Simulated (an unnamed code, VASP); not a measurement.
# SnSeS in two plane-wave programs

Wanted: the spread between two codes on one cell, functional and k mesh. The cell is taken from a series of runs on this material, whose earlier steps may have relaxed, scaled, displaced or heated it; both programs get it as it stands.

Program: the unnamed code. Level of theory: plane waves, with VASP 6.6.1 beside it; PBEsol. Results are calculated unless marked as measured.

## (1) Set-up

The cell holds 3 atoms: 1 Sn, 1 S and 1 Se. Cell: a = 3.874 Å, b = 3.762 Å, c = 30.000 Å, α = 90.0°, β = 90.0°, γ = 121.0°. Vacuum lies along c.

## (2) VASP: zone-centre phonons, PBEsol, pair 1

Second derivatives magnify differences that forces hide, and they need a tight electronic threshold.

Lines of VASP's logs that name or quote its potential files are left out.

The input, INCAR:

```
SYSTEM = SnSeS
PREC = Accurate
ENCUT = 500
EDIFF = 1E-08
NELM = 120
ISMEAR = 0
SIGMA = 0.01
LREAL = .FALSE.
ALGO = Normal
GGA = PS
NBANDS = 19
LORBIT = 11
LWAVE = .FALSE.
LCHARG = .FALSE.
ISIF = 2
LDIPOL = .TRUE.
IDIPOL = 3
DIPOL = 0.5 0.5 0.332
LVHAR = .TRUE.
IBRION = 8
LASPH = .TRUE.
GGA_COMPAT = .FALSE.
EFERMI = MIDGAP
NELMDL = -8
KPAR = 2
```

The input, POSCAR:

```
SnSeS
1.0
    3.8735135056      0.0000000000      0.0000000000
   -1.9367567528      3.2255395170      0.0000000000
    0.0000000000      0.0000000000     30.0000000000
Sn S Se
1 1 1
Direct
    0.0006076609      0.0012153219      0.3339166377
    0.3332782556      0.6665565112      0.3815104236
    0.6661140834      0.3322281668      0.2812396055
```

The input, KPOINTS:

```
Automatic mesh
0
Gamma
9 9 1
0 0 0
```

PAW data sets: Sn_d, S and Se (PBE family, release 64).

Command:

```bash
mpirun -np 2 vasp_std
```

Numbers of over 12 decimals in the logs are rounded to 6 here.

Log:

```text
[banner, memory and clock lines left out]
running    2 mpi-ranks, on    1 nodes
 distrk:  each k-point on    1 cores,    2 groups
 distr:  one band on    1 cores,    1 groups

 POSCAR found type information on POSCAR SnS Se
 POSCAR found :  3 types and       3 ions
|                                                                             |
|               ----> ADVICE to this user running VASP <----                  |
|                                                                             |
|     You enforced a specific xc type in the INCAR file but a different       |
|     [... a line on the potential file left out ...]
|     I HOPE YOU KNOW WHAT YOU ARE DOING!                                     |
|                                                                             |

 LDA part: xc-table for (Slater+PW92), standard interpolation
 POSCAR, INCAR and KPOINTS ok, starting setup
 FFT: planning ... GRIDC
 FFT: planning ... GRID_SOFT
 FFT: planning ... GRID
 WAVECAR not read
 entering main loop
       N       E                     dE             d eps       ncg     rms          rms(c)
DAV:   1     0.178804788372E+03    0.17880E+03   -0.10247E+04  1150   0.991E+02
DAV:   2     0.902112164205E+01   -0.16978E+03   -0.16544E+03  1269   0.217E+02
DAV:   3    -0.131844621802E+02   -0.22206E+02   -0.22138E+02  1188   0.899E+01
DAV:   4    -0.138949582269E+02   -0.71050E+00   -0.70945E+00  1370   0.194E+01
DAV:   5    -0.139069700155E+02   -0.12012E-01   -0.12011E-01  1402   0.258E+00
DAV:   6    -0.139072817190E+02   -0.31170E-03   -0.31170E-03  1380   0.331E-01
DAV:   7    -0.139072878964E+02   -0.61774E-05   -0.61774E-05  1470   0.412E-02
DAV:   8    -0.139072880103E+02   -0.11395E-06   -0.11389E-06  1391   0.572E-03    0.641E+00
DAV:   9    -0.135411420960E+02    0.36615E+00   -0.82483E-01  1482   0.971E+00    0.441E+00
DAV:  10    -0.135141260425E+02    0.27016E-01   -0.34066E-01  1161   0.419E+00    0.718E-01
DAV:  11    -0.135062786488E+02    0.78474E-02   -0.55703E-02  1172   0.223E+00    0.351E-01
DAV:  12    -0.135063836443E+02   -0.10500E-03   -0.58095E-03  1082   0.456E-01    0.157E-01
DAV:  13    -0.135063943034E+02   -0.10659E-04   -0.65173E-04  1333   0.220E-01    0.801E-02
DAV:  14    -0.135064002780E+02   -0.59746E-05   -0.77495E-05  1291   0.535E-02    0.385E-02
[...]
DAV:  23    -0.135065442122E+02   -0.22893E-05   -0.33425E-08  1076   0.104E-03    0.148E-04
DAV:  24    -0.135065452225E+02   -0.10102E-05   -0.16871E-08  1062   0.445E-04    0.495E-04
DAV:  25    -0.135065458688E+02   -0.64632E-06   -0.56508E-09   990   0.397E-04    0.140E-04
DAV:  26    -0.135065463239E+02   -0.45514E-06   -0.35771E-09   945   0.193E-04    0.133E-04
DAV:  27    -0.135065466004E+02   -0.27652E-06   -0.25480E-09  1047   0.181E-04    0.991E-05
DAV:  28    -0.135065466481E+02   -0.47637E-07    0.36453E-10  1102   0.785E-05    0.375E-05
DAV:  29    -0.135065466815E+02   -0.33398E-07    0.42643E-10   955   0.461E-05    0.140E-05
DAV:  30    -0.135065466907E+02   -0.92386E-08    0.52520E-10   919   0.360E-05
   1 F= -.13506547E+02 E0= -.13506547E+02  d E =0.000000E+00
 Linear response reoptimize wavefunctions to high precision
DAV:   1    -0.135065466922E+02   -0.15234E-08    0.55412E-10  1041   0.226E-05
DAV:   2    -0.135065466922E+02    0.54570E-10    0.55633E-10   686   0.835E-06
 Linear response DOF=           9
 Linear response progress:
  Degree of freedom:   1/  9
       N       E                     dE             d eps       ncg     rms          rms(c)
RMM:   1    -0.208643582870E+00   -0.20864E+00    0.82239E-01  1845   0.135E+01
RMM:   2    -0.214040530039E+00   -0.53969E-02   -0.14418E-02  2826   0.919E-01    0.849E-02
RMM:   3    -0.213941476616E+00    0.99053E-04   -0.12477E-03  3063   0.246E-01    0.469E-02
RMM:   4    -0.213692535165E+00    0.24894E-03   -0.12975E-04  3122   0.830E-02    0.198E-02
RMM:   5    -0.213599572816E+00    0.92962E-04   -0.21510E-05  3150   0.329E-02    0.566E-03
RMM:   6    -0.213605237588E+00   -0.56648E-05   -0.27444E-06  3406   0.125E-02    0.236E-03
RMM:   7    -0.213613153405E+00   -0.79158E-05   -0.35828E-07  3374   0.493E-03    0.368E-04
[...]
RMM:   6    -0.102144305079E+00    0.12954E-04   -0.82390E-07  3188   0.525E-03    0.263E-03
RMM:   7    -0.102157480039E+00   -0.13175E-04   -0.23862E-07  3131   0.231E-03    0.323E-04
RMM:   8    -0.102156101774E+00    0.13783E-05   -0.36556E-08  3379   0.717E-04    0.141E-04
RMM:   9    -0.102155564233E+00    0.53754E-06    0.15729E-07  3202   0.274E-04    0.398E-05
RMM:  10    -0.102156037849E+00   -0.47362E-06   -0.84726E-08  3456   0.983E-05    0.265E-05
RMM:  11    -0.102156123603E+00   -0.85754E-07    0.51279E-07  3384   0.359E-05    0.117E-05
RMM:  12    -0.102156102688E+00    0.20915E-07    0.84322E-08  3412   0.146E-05    0.117E-06
RMM:  13    -0.102156104243E+00   -0.15553E-08   -0.24035E-08  3165   0.625E-06    0.802E-07
 first order change of Fermi-energy  -0.41911E-04
 force on displaced ion       2 direction 1 :  -2.771  -0.004  -0.000
 Linear response progress:
  Degree of freedom:   5/  9
       N       E                     dE             d eps       ncg     rms          rms(c)
RMM:   1    -0.102206346287E+00   -0.10221E+00    0.20642E-02  2204   0.188E+00
RMM:   2    -0.100858493892E+00    0.13479E-02   -0.32929E-03  1712   0.368E-01    0.125E-01
[...]
RMM:   8    -0.130042915841E+00   -0.55797E-04   -0.21583E-06  1893   0.468E-03    0.120E-03
RMM:   9    -0.130080361750E+00   -0.37446E-04   -0.15397E-06  1832   0.314E-03    0.566E-04
RMM:  10    -0.130100383255E+00   -0.20022E-04   -0.18627E-06  1779   0.233E-03    0.348E-04
RMM:  11    -0.130102446914E+00   -0.20637E-05    0.13308E-06  2057   0.941E-04    0.191E-04
RMM:  12    -0.130107424887E+00   -0.49780E-05    0.74103E-07  1903   0.115E-03    0.100E-04
RMM:  13    -0.130106603557E+00    0.82133E-06    0.34795E-08  1904   0.454E-04    0.629E-05
RMM:  14    -0.130105783735E+00    0.81982E-06   -0.15627E-07  1922   0.485E-04    0.501E-05
RMM:  15    -0.130104960464E+00    0.82327E-06    0.45740E-07  2019   0.181E-04    0.183E-05
RMM:  16    -0.130103998818E+00    0.96165E-06   -0.18539E-07  1876   0.105E-04    0.175E-05
RMM:  17    -0.130103652567E+00    0.34625E-06    0.39483E-08  1892   0.588E-05    0.712E-06
RMM:  18    -0.130103524079E+00    0.12849E-06    0.12754E-08  1939   0.307E-05    0.367E-06
RMM:  19    -0.130103530541E+00   -0.64620E-08    0.80492E-08  2014   0.138E-05    0.179E-06
 first order change of Fermi-energy  -0.84243E+00
 force on displaced ion       2 direction 3 :   0.000  -0.392 -10.079
 Linear response progress:
  Degree of freedom:   7/  9
       N       E                     dE             d eps       ncg     rms          rms(c)
RMM:   1    -0.787519804181E-01   -0.78752E-01    0.57936E-02  3607   0.140E+00
RMM:   2    -0.787565802951E-01   -0.45999E-05   -0.21938E-03  2660   0.271E-01    0.881E-02
RMM:   3    -0.789597935120E-01   -0.20321E-03   -0.28264E-04  2971   0.852E-02    0.454E-02
RMM:   4    -0.792179367401E-01   -0.25814E-03   -0.65690E-05  3076   0.486E-02    0.772E-03
RMM:   5    -0.792360602233E-01   -0.18123E-04   -0.47828E-06  3267   0.135E-02    0.368E-03
RMM:   6    -0.792263453205E-01    0.97149E-05   -0.42669E-07  3174   0.405E-03    0.102E-03
RMM:   7    -0.792311774802E-01   -0.48322E-05   -0.91239E-08  3211   0.146E-03    0.364E-04
RMM:   8    -0.792318821300E-01   -0.70465E-06   -0.95024E-08  3276   0.510E-04    0.580E-05
RMM:   9    -0.792319031888E-01   -0.21059E-07    0.61519E-08  3326   0.181E-04    0.184E-05
RMM:  10    -0.792318378460E-01    0.65343E-07    0.46398E-08  3413   0.621E-05    0.707E-06
RMM:  11    -0.792318678657E-01   -0.30020E-07    0.16339E-09  3325   0.238E-05    0.381E-06
RMM:  12    -0.792318794333E-01   -0.11568E-07   -0.62122E-09  3372   0.946E-06    0.129E-06
RMM:  13    -0.792318792490E-01    0.18424E-09    0.40773E-09  2882   0.395E-06    0.576E-07
 first order change of Fermi-energy  -0.38035E-03
 force on displaced ion       3 direction 1 :  -3.174   0.003  -0.000
 Linear response progress:
  Degree of freedom:   8/  9
       N       E                     dE             d eps       ncg     rms          rms(c)
RMM:   1    -0.784977177792E-01   -0.78498E-01    0.51362E-02  2167   0.141E+00
RMM:   2    -0.780008723776E-01    0.49685E-03   -0.24221E-03  1633   0.286E-01    0.882E-02
RMM:   3    -0.782211770037E-01   -0.22030E-03   -0.28878E-04  1808   0.879E-02    0.455E-02
RMM:   4    -0.784843148733E-01   -0.26314E-03   -0.62701E-05  1890   0.479E-02    0.764E-03
RMM:   5    -0.785054245517E-01   -0.21110E-04   -0.46224E-06  1998   0.131E-02    0.377E-03
RMM:   6    -0.784961240313E-01    0.93005E-05   -0.46882E-07  1926   0.415E-03    0.949E-04
RMM:   7    -0.785009023762E-01   -0.47783E-05   -0.76693E-08  1941   0.144E-03    0.375E-04
RMM:   8    -0.785015692123E-01   -0.66684E-06    0.12521E-08  1990   0.474E-04    0.106E-04
RMM:   9    -0.785017179020E-01   -0.14869E-06   -0.34276E-08  2003   0.178E-04    0.333E-05
RMM:  10    -0.785016553660E-01    0.62536E-07    0.45854E-08  2007   0.830E-05    0.111E-05
RMM:  11    -0.785016717052E-01   -0.16339E-07    0.88660E-09  2082   0.377E-05    0.926E-06
RMM:  12    -0.785017117066E-01   -0.40001E-07   -0.70369E-08  1967   0.325E-05    0.460E-06
RMM:  13    -0.785017089511E-01    0.27555E-08    0.86841E-09  1998   0.207E-05    0.272E-06
 first order change of Fermi-energy  -0.12221E+00
 force on displaced ion       3 direction 2 :  -0.000  -3.497  -0.302
 Linear response progress:
  Degree of freedom:   9/  9
       N       E                     dE             d eps       ncg     rms          rms(c)
RMM:   1    -0.129449874598E+00   -0.12945E+00   -0.17000E-02  2230   0.179E+00
RMM:   2    -0.109142913846E+00    0.20307E-01   -0.10306E-02  1930   0.532E-01    0.152E-01
RMM:   3    -0.107575985658E+00    0.15669E-02   -0.24751E-03  1731   0.210E-01    0.810E-02
RMM:   4    -0.107392893294E+00    0.18309E-03   -0.26196E-04  1839   0.856E-02    0.383E-02
RMM:   5    -0.107440874354E+00   -0.47981E-04   -0.69305E-05  1969   0.382E-02    0.245E-02
RMM:   6    -0.107590356187E+00   -0.14948E-03   -0.26704E-05  1946   0.241E-02    0.566E-03
RMM:   7    -0.107655905136E+00   -0.65549E-04   -0.36600E-06  2000   0.819E-03    0.309E-03
RMM:   8    -0.107743398226E+00   -0.87493E-04   -0.22254E-06  1895   0.567E-03    0.187E-03
RMM:   9    -0.107745916345E+00   -0.25181E-05   -0.48501E-07  1877   0.230E-03    0.750E-04
RMM:  10    -0.107784241516E+00   -0.38325E-04   -0.19767E-06  1773   0.334E-03    0.398E-04
RMM:  11    -0.107787299262E+00   -0.30577E-05   -0.23057E-07  1868   0.985E-04    0.248E-04
RMM:  12    -0.107793173979E+00   -0.58747E-05    0.75765E-07  1787   0.146E-03    0.143E-04
RMM:  13    -0.107792467866E+00    0.70611E-06   -0.13621E-06  1933   0.582E-04    0.106E-04
RMM:  14    -0.107791896928E+00    0.57094E-06   -0.60040E-07  1922   0.463E-04    0.529E-05
[...]
RMM:  18    -0.107789046751E+00    0.19795E-06    0.60557E-08  1980   0.435E-05    0.595E-06
RMM:  19    -0.107788993001E+00    0.53750E-07    0.29647E-08  1951   0.202E-05    0.211E-06
RMM:  20    -0.107789009146E+00   -0.16144E-07   -0.11052E-08  1943   0.124E-05    0.138E-06
RMM:  21    -0.107789076346E+00   -0.67200E-07    0.34052E-09  1968   0.772E-06    0.855E-07
RMM:  22    -0.107789139898E+00   -0.63552E-07    0.30114E-09  1848   0.532E-06    0.815E-07
RMM:  23    -0.107789191439E+00   -0.51541E-07    0.44507E-09  1815   0.415E-06    0.475E-07
RMM:  24    -0.107789218396E+00   -0.26957E-07    0.17731E-09  1577   0.311E-06    0.268E-07
RMM:  25    -0.107789228262E+00   -0.98660E-08   -0.84916E-10  1451   0.263E-06    0.116E-07
 first order change of Fermi-energy  -0.16062E+01
 force on displaced ion       3 direction 3 :   0.000  -0.284 -10.301
 Linear response finished
```

Hardware: 2 MPI ranks of AMD EPYC 7R43 (Zen 3), shared host.

Parts of OUTCAR (step 2):

```text
ion  position               nearest neighbor table
   1  0.001  0.001  0.334-   2 2.58   2 2.64   2 2.64   3 2.67   3 2.72   3 2.72
   2  0.333  0.667  0.382-   1 2.58   1 2.64   1 2.64
   3  0.666  0.332  0.281-   1 2.67   1 2.72   1 2.72

  LATTYP: Found a base centered orthorhombic cell.
 ALAT       =     3.8735135056
 B/A-ratio  =     1.6654334688
 C/A-ratio  =     7.7449065188

 Subroutine GETGRP returns: Found  2 space group operations
 (whereof  2 operations were pure point group operations)

The static configuration has the point symmetry C_1h.

 Found     25 irreducible k-points:

   k-points           NKPTS =     25   k-points in BZ     NKDIM =     25   number of bands    NBANDS=     19

   dimension x,y,z NGX =    28 NGY =   28 NGZ =  224
   dimension x,y,z NGXF=    56 NGYF=   56 NGZF=  448

   ENCUT  =  500.0 eV  36.75 Ry    6.06 a.u.   7.06  6.86 54.70*2*pi/ulx,y,z

   NELECT =      26.0000    total number of electrons

 k-points in reciprocal lattice and weights: Automatic mesh
   0.00000000  0.00000000  0.00000000       0.012
   0.11111111 -0.00000000  0.00000000       0.049
   0.22222222 -0.00000000  0.00000000       0.049
   0.33333333 -0.00000000  0.00000000       0.049
   0.44444444 -0.00000000  0.00000000       0.049
   0.00000000  0.11111111  0.00000000       0.025
   0.11111111  0.11111111  0.00000000       0.049
   0.22222222  0.11111111  0.00000000       0.049
   0.33333333  0.11111111  0.00000000       0.049
[...]
0.00000000  0.44444444  0.00000000       0.025
   0.11111111  0.44444444  0.00000000       0.025

 dipolmoment           0.000000      0.000000      0.020017 electrons x Angstroem

 average (electrostatic) potential at core
       1-110.6395       2 -94.9021       3 -61.3140

  Total       -1.8074933     -0.4982105      0.0183842      0.0000000     -0.0016059      0.0000000
  in kB       -7.7260691     -2.1295839      0.0785826      0.0000000     -0.0068645      0.0000000
  external PRESSURE =      -3.2590235 kB  Pullay stress =       0.0000000 kB

  energy-cutoff  :      500.00
  volume of cell :      374.83
      direct lattice vectors                 reciprocal lattice vectors
     3.873513506  0.000000000  0.000000000     0.258163551  0.155012827  0.000000000
    -1.936756753  3.225539517  0.000000000     0.000000000  0.310025655  0.000000000
     0.000000000  0.000000000 30.000000000     0.000000000  0.000000000  0.033333333

 POSITION                                       TOTAL-FORCE (eV/Angst)
 -----------------------------------------------------------------------------------
     -0.00000      0.00392     10.01750         0.000000      0.003094      0.011361
      0.00000      2.15000     11.44531        -0.000000     -0.002304      0.006818
      1.93676      1.07162      8.43719        -0.000000     -0.000790     -0.018179
 -----------------------------------------------------------------------------------
    total drift:                               -0.000000      0.000213      0.000484

 Eigenvectors and eigenvalues of the dynamical matrix
 ----------------------------------------------------

   1 f  =    9.666978 THz    60.739412 2PiTHz  322.455664 cm-1    39.979389 meV
             X         Y         Z           dx          dy          dz
     -0.000000  0.003920 10.017499    -0.000000   -0.044908   -0.438956
      0.000000  2.150004 11.445313    -0.000000    0.060353    0.873886
      1.936757  1.071615  8.437188     0.000000    0.016566    0.194184

   2 f  =    6.281274 THz    39.466410 2PiTHz  209.520755 cm-1    25.977251 meV
             X         Y         Z           dx          dy          dz
     -0.000000  0.003920 10.017499    -0.000000    0.070748    0.356410
      0.000000  2.150004 11.445313    -0.000000   -0.062375    0.376434
      1.936757  1.071615  8.437188     0.000000   -0.047420   -0.848601

   3 f  =    5.659978 THz    35.562693 2PiTHz  188.796558 cm-1    23.407779 meV
             X         Y         Z           dx          dy          dz
     -0.000000  0.003920 10.017499    -0.000000    0.512656   -0.050746
      0.000000  2.150004 11.445313    -0.000000   -0.844894    0.037540
      1.936757  1.071615  8.437188     0.000000   -0.090958    0.105265

   4 f  =    5.050047 THz    31.730378 2PiTHz  168.451421 cm-1    20.885305 meV
             X         Y         Z           dx          dy          dz
     -0.000000  0.003920 10.017499     0.465024    0.000000    0.000000
      0.000000  2.150004 11.445313    -0.885295    0.000000    0.000000
      1.936757  1.071615  8.437188    -0.002251    0.000000   -0.000000

   5 f  =    4.022815 THz    25.276090 2PiTHz  134.186655 cm-1    16.637017 meV
             X         Y         Z           dx          dy          dz
     -0.000000  0.003920 10.017499    -0.000000    0.461238   -0.009166
      0.000000  2.150004 11.445313    -0.000000    0.373116   -0.002741
      1.936757  1.071615  8.437188     0.000000   -0.803347    0.050854

   6 f  =    3.875108 THz    24.348019 2PiTHz  129.259674 cm-1    16.026150 meV
             X         Y         Z           dx          dy          dz
     -0.000000  0.003920 10.017499    -0.519661   -0.000000    0.000000
      0.000000  2.150004 11.445313    -0.275023   -0.000000    0.000000
      1.936757  1.071615  8.437188     0.808897    0.000000    0.000000

   7 f/i=    0.003053 THz     0.019181 2PiTHz    0.101831 cm-1     0.012625 meV
             X         Y         Z           dx          dy          dz
     -0.000000  0.003920 10.017499     0.000000    0.719099   -0.000007
      0.000000  2.150004 11.445313     0.000000    0.373202    0.000106
      1.936757  1.071615  8.437188     0.000000    0.586189   -0.000193

   8 f/i=    0.013754 THz     0.086417 2PiTHz    0.458772 cm-1     0.056880 meV
             X         Y         Z           dx          dy          dz
     -0.000000  0.003920 10.017499     0.716732   -0.000000    0.000000
      0.000000  2.150004 11.445313     0.374987   -0.000000    0.000000
      1.936757  1.071615  8.437188     0.587946   -0.000000    0.000000

   9 f/i=    1.402490 THz     8.812102 2PiTHz   46.782015 cm-1     5.800228 meV
             X         Y         Z           dx          dy          dz
     -0.000000  0.003920 10.017499    -0.000000   -0.017833    0.823183
      0.000000  2.150004 11.445313    -0.000000    0.011263    0.305293
      1.936757  1.071615  8.437188    -0.000000    0.014818    0.478018

 ELASTIC MODULI CONTR FROM IONIC RELAXATION (kBar)
 Direction    XX          YY          ZZ          XY          YZ          ZX
 --------------------------------------------------------------------------------
 XX         -45.5305    -44.5711    -92.4668     -0.0000     -5.5622     -0.0000
 YY         -44.5711    -46.0529    -92.0652     -0.0000    -10.4600     -0.0000
 ZZ         -92.4668    -92.0652   -194.3592     -0.0000     -4.0211     -0.0000
 XY          -0.0000     -0.0000     -0.0000     -2.2834      0.0000     -7.8658
 YZ          -5.5622    -10.4600     -4.0211      0.0000    -53.0494      0.0000
 ZX          -0.0000     -0.0000     -0.0000     -7.8658      0.0000    -78.0669
 --------------------------------------------------------------------------------

 vacuum level on the upper side and lower side of the slab         2.203         1.913
```

The gap is read on the k-mesh alone, so it is an upper bound where the band edges lie off the mesh. Energies printed during the response cycles are not total energies of the cell. The PAW data sets were made with PBE, which is usual practice but a small mismatch for other functionals.

## Going back: the dipole correction in a response run

The input of VASP's phonon run in step 2 combines linear response (IBRION = 8) with the dipole correction (LDIPOL). VASP doesn't warn of that, but in this version the combination can spoil the modes that move atoms along the normal. The modes show it: a free slab can be moved in any direction at no cost, so three of them must be zero, yet only two lie within 10 cm⁻¹ of zero.

The rerun leaves the dipole correction out. Changes to INCAR:

```diff
-LDIPOL = .TRUE.
-IDIPOL = 3
-DIPOL = 0.5 0.5 0.332
-LVHAR = .TRUE.
```

VASP rounds the bands to 24 for these ranks. Before and after:

| run | LDIPOL |
| --- | --- |
| first run | on |
| rerun | off |
| finite displacements | on |

The modes in cm⁻¹, with imaginary ones negative and each column sorted, so that a row need not be the same vibration throughout:

| no. | first run | rerun | finite displacements |
| --- | --- | --- | --- |
| 1 | -46.8 | -0.5 | -0.3 |
| 2 | -0.5 | -0.1 | -0.1 |
| 3 | -0.1 | -0.1 | -0.1 |
| 4 | 129.3 | 129.3 | 129.2 |
| 5 | 134.2 | 134.2 | 134.3 |
| 6 | 168.5 | 168.4 | 168.4 |
| 7 | 188.8 | 188.7 | 188.8 |
| 8 | 209.5 | 213.9 | 214.0 |
| 9 | 322.5 | 312.8 | 313.2 |

Finite displacements (IBRION = 6) are an independent check, and do work with the dipole correction. Row by row, the rerun and that check differ by at most 0.5 cm⁻¹. Differences are taken before rounding. The first run was on 2 MPI ranks of AMD EPYC 7R43 (Zen 3), shared host. The new runs used another build of VASP 6.6.1, on 16 MPI ranks of AMD EPYC (Zen 3) in a virtual machine, shared host.

Row by row, the first run and the rerun differ most at no. 1 (-46.8 against -0.5 cm⁻¹) and no. 9 (322.5 against 312.8 cm⁻¹). The new values replace the first ones. The other numbers above are still those of the first settings.

(Part 1 of 3 ends here.)

[Lines on the potential files, build, host, timing and source positions are cut from VASP's logs without a mark.]

[Logs are printed without paths, hosts, clocks, repeated set-up lines and the standing remarks that a program may print on its own settings, such as how far it seeks lower states.]

[Hosts, paths, dates, database ids (printed as entryN), source tags and the programs' standing remarks are cut or masked in the printed files.]

[VASP runs that did not converge can be left out without a line of their own.]
